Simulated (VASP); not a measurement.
# Sb (Antimony): structure and properties in VASP, part 3 of 4

How well does PBE reproduce what experiment finds for Sb (Antimony)? The cell is relaxed first, and properties follow on it. The start is a cell from a database of measured crystal structures.

VASP 6.6.1; PBE; plane waves and PAW (Sb).

So far. Step 4 (Density, ELF and potential (PBE)): In this run the pressure is 0.01 GPa, small enough to go on. Step 5 (Band structure (PBE)): There is no gap at this level. The relaxed cell has a = 4.378, c = 11.601 Å (conventional setting).

## (6) Density of states (PBE)

A density of states needs more k-points than a total energy; ISMEAR = -5 takes tetrahedra, and LORBIT projects the states on the PAW spheres. The mesh is finer than in the run before.

INCAR

```
SYSTEM = Sb
PREC = Accurate
ENCUT = 400
EDIFF = 1E-06
NELM = 100
ISMEAR = -5
SIGMA = 0.05
LREAL = .FALSE.
ALGO = Normal
GGA = PE
NBANDS = 17
LORBIT = 11
LWAVE = .FALSE.
LCHARG = .FALSE.
KPAR = 2
NEDOS = 2001
```

POSCAR

```
Sb
1.0
    2.1887527198      1.2636769720      3.8670127935
   -2.1887527198      1.2636769720      3.8670127935
    0.0000000000     -2.5273539440      3.8670127935
Sb
2
Direct
    0.2317512478      0.2317512478      0.2317512478
    0.7682487522      0.7682487522      0.7682487522
```

KPOINTS

```
Automatic mesh
0
Gamma
9 9 9
0 0 0
```

PAW data sets: Sb (PBE family, release 64).

Command:

```sh
mpirun -np 2 vasp_std
```

Output:

```text
[... set-up lines as in an earlier step ...]
 entering main loop
       N       E                     dE             d eps       ncg     rms          rms(c)
DAV:   1     0.257844653180E+02    0.25784E+02   -0.28680E+03  2890   0.372E+02
DAV:   2    -0.687046699556E+01   -0.32655E+02   -0.31388E+02  3798   0.776E+01
DAV:   3    -0.826948154598E+01   -0.13990E+01   -0.13937E+01  3499   0.165E+01
DAV:   4    -0.828101146495E+01   -0.11530E-01   -0.11528E-01  3660   0.185E+00
DAV:   5    -0.828117040181E+01   -0.15894E-03   -0.15893E-03  3703   0.220E-01    0.282E+00
DAV:   6    -0.827976498052E+01    0.14054E-02   -0.26911E-03  3595   0.243E-01    0.170E+00
DAV:   7    -0.827921528033E+01    0.54970E-03   -0.64423E-03  3252   0.365E-01    0.824E-02
DAV:   8    -0.827933810428E+01   -0.12282E-03   -0.22768E-04  3629   0.669E-02    0.273E-02
DAV:   9    -0.827937252609E+01   -0.34422E-04   -0.45246E-05  3189   0.292E-02    0.606E-03
DAV:  10    -0.827937299152E+01   -0.46543E-06   -0.44439E-06  3812   0.891E-03
   1 F= -.82793730E+01 E0= -.82793730E+01  d E =0.000000E+00
```

Elapsed: 14 s, on 2 MPI ranks of Intel Xeon 6975P-C (Granite Rapids), shared host; peak memory 0.37 GiB; 28 s of CPU time.

Parts of OUTCAR (step 6):

```text
   k-points           NKPTS =     85   k-points in BZ     NKDIM =     85   number of bands    NBANDS=     17

   NELECT =      10.0000    total number of electrons

 E-fermi :   6.4036

 k-point     1 :       0.0000    0.0000    0.0000
  band No.  band energies     occupation
      1      -5.7552      2.00000
      2       1.4636      2.00000
      3       4.6191      2.00000
      4       4.8635      2.00000
      5       4.8635      2.00000
      6       8.4219      0.00000
      7       9.1020      0.00000
      8       9.1020      0.00000
      9      11.7795      0.00000
     10      11.7795      0.00000
    ...

  Total        0.0270355      0.0270355     -0.0116150      0.0000000     -0.0000000      0.0000000
  in kB        0.6749720      0.6749720     -0.2899818      0.0000000     -0.0000000      0.0000000
  external PRESSURE =       0.3533207 kB  Pullay stress =       0.0000000 kB

 POSITION                                       TOTAL-FORCE (eV/Angst)
 -----------------------------------------------------------------------------------
      0.00000      0.00000      2.68856         0.000000     -0.000000      0.092895
      0.00000      0.00000      8.91248         0.000000      0.000000     -0.092895
 -----------------------------------------------------------------------------------
    total drift:                                0.000000      0.000000      0.000000

  FREE ENERGIE OF THE ION-ELECTRON SYSTEM (eV)
  ---------------------------------------------------
  free  energy   TOTEN  =        -8.2793729915 eV

  energy  without entropy=       -8.2793729915  energy(sigma->0) =       -8.27937299

[... 6 parts as in an earlier step ...]

[... 10 further parts left out ...]
```

This mesh shows a gap, but another run on the same cell finds none, so it misses the points where the bands meet. On this mesh force components of up to 0.09 eV/Å appear, so the relaxed positions are not converged with the sampling.

This step gave:

| Property | Result |
| --- | --- |
| irreducible k-points | 85 |
| free energy (TOTEN) | -8.279 eV |
| Fermi energy | 6.404 eV |
| pressure | 0.03533 GPa |

The density of states has structure finer than the step of the table below, so its rows give means over 0.5 eV, whole bins alone (the curve runs from -12.0 to 6.99 eV). Peaks (eV: height): total 1.07: 2.23, 2.19: 2.29, 4.67: 1.90, 5.55: 2.16; Sb p -1.81: 0.677, 1.07: 0.763, 2.19: 0.737, 3.39: 0.598; Sb s -9.97: 0.930, -8.29: 0.853, 0.91: 0.166; Sb d 2.19: 0.106, 3.55: 0.0742, 4.67: 0.151, 5.55: 0.225.

States under -12.0 eV and over 7.0 eV are left out. Table of density of states by energy, zero at the valence-band top; means over each step; values in states/eV/cell:

```csv
energy (eV),total,Sb p,Sb s,Sb d
-11.5,0.455,0.00674,0.229,0
-11.0,0.723,0.0156,0.371,4.2e-4
-10.5,0.971,0.0249,0.511,0.00114
-10.0,1.34,0.0353,0.727,0.00263
-9.5,0.344,0.00981,0.189,7.9e-4
-9.0,0.518,0.0204,0.283,0.00120
-8.5,1.12,0.0423,0.624,0.00304
-8.0,1.08,0.0423,0.612,0.00309
-7.5,0.561,0.0241,0.329,0.00144
-7.0,0.336,0.0156,0.203,8.2e-4
-6.5,0.208,0.00995,0.130,2.3e-4
-6.0,0.117,0.00516,0.0770,0
-5.5,0.0585,0.00211,0.0407,0
-5.0,0.140,0.0402,0.00768,2.1e-4
-4.5,0.879,0.275,0.0158,0.00282
-4.0,0.936,0.304,0.0192,0.00483
-3.5,1.31,0.446,0.0267,0.00804
-3.0,1.69,0.601,0.0374,0.0121
-2.5,1.66,0.603,0.0489,0.0150
-2.0,1.75,0.658,0.0611,0.0182
-1.5,1.54,0.589,0.0705,0.0181
-1.0,1.27,0.466,0.0931,0.0162
-0.5,0.760,0.261,0.0747,0.0109
0.0,0.0741,0.0244,0.00891,0.00102
0.5,0.346,0.110,0.0309,0.00893
1.0,1.91,0.647,0.143,0.0499
1.5,1.49,0.524,0.0853,0.0447
2.0,1.87,0.623,0.0768,0.0773
2.5,1.42,0.529,0.0532,0.0545
3.0,1.25,0.493,0.0376,0.0479
3.5,1.45,0.554,0.0372,0.0679
4.0,0.962,0.382,0.0229,0.0459
4.5,1.43,0.403,0.0215,0.105
5.0,1.61,0.432,0.0236,0.123
5.5,1.80,0.406,0.0173,0.178
6.0,0.928,0.158,0.00718,0.120
6.5,0.941,0.0912,0.00658,0.151
```

Force by atom:

```
atom  x (eV/Å)  y (eV/Å)  z (eV/Å)    size
 Sb1    0.0000    0.0000    0.0929  0.0929
 Sb2    0.0000    0.0000   -0.0929  0.0929
```

## (7) Zone-centre phonons (PBE)

Zone-centre modes test whether the atoms sit at a minimum within this cell. IBRION = 8 takes the force constants from linear response, which needs tightly converged orbitals.

INCAR

```
SYSTEM = Sb
PREC = Accurate
ENCUT = 400
EDIFF = 1E-08
NELM = 100
ISMEAR = 1
SIGMA = 0.2
LREAL = .FALSE.
ALGO = Normal
GGA = PE
NBANDS = 11
LORBIT = 11
LWAVE = .FALSE.
LCHARG = .FALSE.
KPAR = 2
IBRION = 8
ISIF = 2
```

POSCAR is that of step 6.

KPOINTS

```
Automatic mesh
0
Gamma
11 11 11
0 0 0
```

Command:

```sh
mpirun -np 2 vasp_std
```

Output:

```text
[... set-up lines as in an earlier step ...]
 entering main loop
       N       E                     dE             d eps       ncg     rms          rms(c)
DAV:   1     0.287489028760E+02    0.28749E+02   -0.30658E+03  3212   0.574E+02
DAV:   2    -0.674771339451E+01   -0.35497E+02   -0.34284E+02  4400   0.998E+01
DAV:   3    -0.826206064665E+01   -0.15143E+01   -0.15061E+01  3861   0.233E+01
DAV:   4    -0.827595235137E+01   -0.13892E-01   -0.13889E-01  3566   0.266E+00
DAV:   5    -0.827612455376E+01   -0.17220E-03   -0.17220E-03  3770   0.328E-01    0.282E+00
DAV:   6    -0.827454661812E+01    0.15779E-02   -0.30679E-03  3584   0.382E-01    0.170E+00
DAV:   7    -0.827393959612E+01    0.60702E-03   -0.71011E-03  3485   0.574E-01    0.831E-02
DAV:   8    -0.827405487640E+01   -0.11528E-03   -0.27881E-04  3701   0.105E-01    0.282E-02
DAV:   9    -0.827409015811E+01   -0.35282E-04   -0.55436E-05  3518   0.471E-02    0.639E-03
DAV:  10    -0.827409068372E+01   -0.52561E-06   -0.78272E-06  3743   0.153E-02    0.178E-03
DAV:  11    -0.827409072003E+01   -0.36305E-07   -0.64647E-07  3575   0.548E-03    0.112E-03
DAV:  12    -0.827409098674E+01   -0.26671E-06   -0.10281E-07  3584   0.188E-03    0.254E-04
DAV:  13    -0.827409104120E+01   -0.54461E-07   -0.81480E-09  2539   0.568E-04    0.607E-05
DAV:  14    -0.827409102848E+01    0.12725E-07   -0.10553E-09  1825   0.244E-04    0.171E-05
DAV:  15    -0.827409102800E+01    0.48038E-09   -0.12307E-10  1741   0.904E-05
   1 F= -.82740910E+01 E0= -.82747815E+01  d E =0.207129E-02
 Linear response reoptimize wavefunctions to high precision
DAV:   1    -0.827409102743E+01    0.56326E-09   -0.18113E-11  1942   0.355E-05
DAV:   2    -0.827409102741E+01    0.18133E-10   -0.39908E-12  1705   0.168E-05
 Linear response DOF=           2
 Linear response progress:
  Degree of freedom:   1/  2
       N       E                     dE             d eps       ncg     rms          rms(c)
RMM:   1    -0.250039075913E-01   -0.25004E-01    0.26718E-02 29788   0.113E+00
RMM:   2    -0.247450944577E-01    0.25881E-03   -0.15524E-03 23107   0.230E-01    0.441E-02
RMM:   3    -0.247305305624E-01    0.14564E-04   -0.44058E-05 24515   0.396E-02    0.265E-02
RMM:   4    -0.247535350770E-01   -0.23005E-04   -0.18553E-05 24219   0.218E-02    0.247E-03
RMM:   5    -0.247620839115E-01   -0.85488E-05   -0.22025E-06 25052   0.372E-03    0.104E-03
RMM:   6    -0.247643872735E-01   -0.23034E-05   -0.34546E-07 24825   0.106E-03    0.349E-04
RMM:   7    -0.247637974149E-01    0.58986E-06    0.16411E-07 25221   0.368E-04    0.653E-05
RMM:   8    -0.247636846918E-01    0.11272E-06    0.66887E-09 25661   0.871E-05    0.158E-05
RMM:   9    -0.247637067024E-01   -0.22011E-07   -0.23265E-08 25549   0.304E-05    0.224E-06
RMM:  10    -0.247636938854E-01    0.12817E-07   -0.39006E-09 26437   0.693E-06    0.126E-06
RMM:  11    -0.247636979341E-01   -0.40487E-08   -0.12594E-09 21863   0.458E-06    0.127E-07
 first order change of Fermi-energy  -0.43415E-04
 force on displaced ion       1 direction 1 :  -2.873  -0.000   0.000
 Linear response progress:
  Degree of freedom:   2/  2
       N       E                     dE             d eps       ncg     rms          rms(c)
RMM:   1    -0.260524615318E-01   -0.26052E-01    0.24285E-02  6282   0.114E+00
RMM:   2    -0.253541912799E-01    0.69827E-03   -0.14481E-03  4996   0.231E-01    0.475E-02
RMM:   3    -0.252077988194E-01    0.14639E-03   -0.53562E-05  5341   0.449E-02    0.289E-02
RMM:   4    -0.250894392662E-01    0.11836E-03   -0.38474E-05  5214   0.292E-02    0.823E-03
RMM:   5    -0.250915063675E-01   -0.20671E-05   -0.13557E-06  5390   0.632E-03    0.314E-03
RMM:   6    -0.250936325134E-01   -0.21261E-05   -0.19651E-07  5418   0.156E-03    0.666E-04
RMM:   7    -0.250933074071E-01    0.32511E-06    0.17122E-08  5483   0.377E-04    0.277E-04
RMM:   8    -0.250934041872E-01   -0.96780E-07    0.14576E-08  5448   0.171E-04    0.611E-05
RMM:   9    -0.250934236614E-01   -0.19474E-07    0.26156E-10  5618   0.362E-05    0.159E-05
RMM:  10    -0.250934421759E-01   -0.18515E-07   -0.41886E-10  5359   0.357E-05    0.637E-06
RMM:  11    -0.250934401656E-01    0.20103E-08   -0.83787E-10  5593   0.590E-06    0.290E-06
 first order change of Fermi-energy   0.78648E+00
 force on displaced ion       1 direction 3 :   0.000   0.000  -5.335
 Linear response finished
```

It took 2.2 min on 2 MPI ranks; peak memory 1.3 GiB.

Parts of OUTCAR (step 7):

```text
   k-points           NKPTS =    146   k-points in BZ     NKDIM =    146   number of bands    NBANDS=     11

   NELECT =      10.0000    total number of electrons

  Total        0.0142766      0.0142766      0.0058154      0.0000000     -0.0000000     -0.0000000
  in kB        0.3564313      0.3564313      0.1451869      0.0000000     -0.0000000     -0.0000000
  external PRESSURE =       0.2860165 kB  Pullay stress =       0.0000000 kB

 POSITION                                       TOTAL-FORCE (eV/Angst)
 -----------------------------------------------------------------------------------
      0.00000      0.00000      2.68856         0.000000     -0.000000      0.097912
      0.00000      0.00000      8.91248         0.000000      0.000000     -0.097912
 -----------------------------------------------------------------------------------
    total drift:                                0.000000      0.000000      0.000000

 Eigenvectors and eigenvalues of the dynamical matrix
 ----------------------------------------------------

   1 f  =    4.627959 THz    29.078322 2PiTHz  154.372085 cm-1    19.139691 meV
             X         Y         Z           dx          dy          dz
      0.000000  0.000000  2.688555     0.000000    0.000000   -0.707107
      0.000000  0.000000  8.912483     0.000000    0.000000    0.707107

   2 f  =    3.396443 THz    21.340480 2PiTHz  113.293137 cm-1    14.046552 meV
             X         Y         Z           dx          dy          dz
      0.000000  0.000000  2.688555     0.000000   -0.707107   -0.000000
      0.000000  0.000000  8.912483    -0.000000    0.707107    0.000000

   3 f  =    3.396443 THz    21.340480 2PiTHz  113.293137 cm-1    14.046552 meV
             X         Y         Z           dx          dy          dz
      0.000000  0.000000  2.688555     0.707107    0.000000    0.000000
      0.000000  0.000000  8.912483    -0.707107   -0.000000    0.000000

   4 f  =    0.000000 THz     0.000000 2PiTHz    0.000000 cm-1     0.000000 meV
             X         Y         Z           dx          dy          dz
      0.000000  0.000000  2.688555     0.000000   -0.000000    0.707107
      0.000000  0.000000  8.912483     0.000000    0.000000    0.707107

   5 f/i=    0.000000 THz     0.000000 2PiTHz    0.000001 cm-1     0.000000 meV
             X         Y         Z           dx          dy          dz
      0.000000  0.000000  2.688555    -0.524490   -0.474247   -0.000000
      0.000000  0.000000  8.912483    -0.524490   -0.474247    0.000000

   6 f/i=    0.000000 THz     0.000000 2PiTHz    0.000002 cm-1     0.000000 meV
             X         Y         Z           dx          dy          dz
      0.000000  0.000000  2.688555     0.474247   -0.524490   -0.000000
      0.000000  0.000000  8.912483     0.474247   -0.524490    0.000000

 ELASTIC MODULI CONTR FROM IONIC RELAXATION (kBar)
 Direction    XX          YY          ZZ          XY          YZ          ZX
 --------------------------------------------------------------------------------
 XX        -119.2465    -49.0514   -141.3746      0.0000     94.5751      0.0000
 YY         -49.0514   -119.2465   -141.3746     -0.0000    -94.5751      0.0000
 ZZ        -141.3746   -141.3746   -237.5165     -0.0000     -0.0000      0.0000
 XY           0.0000     -0.0000     -0.0000    -35.0976      0.0000     91.6569
 YZ          94.5751    -94.5751     -0.0000      0.0000   -254.8452      0.0000
 ZX           0.0000      0.0000      0.0000     91.6569      0.0000   -239.3610
 --------------------------------------------------------------------------------

[... 6 parts as in an earlier step ...]

[... 4 further parts left out ...]
```

Energies printed during the response cycles are not total energies of the cell.

This step gave:

| Property | Result |
| --- | --- |
| bands | 11 |
| irreducible k-points | 146 |
| pressure of the cell | 0.02860 GPa |
| largest force of the cell | 0.09791 eV/Å |
| Fermi energy | 6.611 eV |

Modes at Γ:

| mode | frequency (cm⁻¹) | symmetry |
| --- | --- | --- |
| 1 | 0.0 | acoustic |
| 2 | 0.0 | acoustic |
| 3 | 0.0 | acoustic |
| 4 | 113.3 | Eg |
| 5 | 113.3 | Eg |
| 6 | 154.4 | A1g |

Displacements in mode 4 (113.3 cm⁻¹), the largest set to 1:
```
Sb1  1.00  0.00  0.00
Sb2 -1.00  0.00  0.00
```

Displacements in mode 6 (154.4 cm⁻¹), the largest set to 1:
```
Sb1  0.00  0.00 -1.00
Sb2  0.00  0.00  1.00
```

The three acoustic modes come out at zero, and all others are real. By the characters of their eigenvectors the optical modes sort into (cm⁻¹) Raman active: Eg 113, A1g 154. With a centre of inversion no mode is active in both.

## Correction: a gap that belongs to the k mesh

The gap of the density-of-states run in step 6 is read on a 9×9×9 mesh. A mesh only samples the bands, so where they touch or overlap between its points it shows a gap that is too wide, or isn't there at all.

The rerun has a denser mesh, with multiples of six so that it holds the zone's halves and thirds. Changes to INCAR:

```diff
-KPAR = 2
+KPAR = 4
```

KPOINTS:

```
Automatic mesh
0
Gamma
42 42 42
0 0 0
```

KPAR shares the k points among the ranks. Started by `mpirun -np 4 vasp_std`, it ends with:

```text
DAV:   8    -0.826947444536E+01   -0.11376E-03   -0.27987E-04282624   0.739E-02    0.294E-02
DAV:   9    -0.826951084963E+01   -0.36404E-04   -0.49749E-05253546   0.306E-02    0.692E-03
DAV:  10    -0.826951150025E+01   -0.65062E-06   -0.50370E-06293690   0.947E-03
   1 F= -.82695115E+01 E0= -.82695115E+01  d E =0.000000E+00
```

The runs side by side:

| run | k mesh | gap (eV) | wall time |
| --- | --- | --- | --- |
| first run | 9×9×9 | 0.170 | 14 s |
| the same again | 9×9×9 | 0.170 | 11 s |
| test | 18×18×18 | 0.000 | 56 s |
| test | 30×30×30 | 0.000 | 4.1 min |
| rerun | 42×42×42 | 0.000 | 8.1 min |

The last step of the series changes these results by at most 0.001 eV, which is about how well the rerun is converged in this setting. The first run was on 2 MPI ranks of Intel Xeon 6975P-C (Granite Rapids), shared host. The new runs used another build of VASP 6.6.1, on 4 MPI ranks of AMD EPYC (Zen 3) in a virtual machine, shared host.

The gap goes from 0.170 to 0.000 eV. So there is no gap. These values supersede the first ones. Other numbers and conclusions above still rest on the first settings, and may be off too.

(Part 3 of 4 ends here.)

[Lines on the potential files, build, host, timing and source positions are cut from VASP's logs without a mark.]

[Logs are printed without paths, hosts, clocks, repeated set-up lines and the standing remarks that a program may print on its own settings, such as how far it seeks lower states.]

[Hosts, paths, dates, database ids (printed as entryN), source tags and the programs' standing remarks are cut or masked in the printed files.]

[A measured line is paired with the nearest computed mode of its activity, which favours agreement.]

[In band tables of VASP the shares of atoms and orbitals are scaled to a sum of 1 inside the atoms' spheres.]
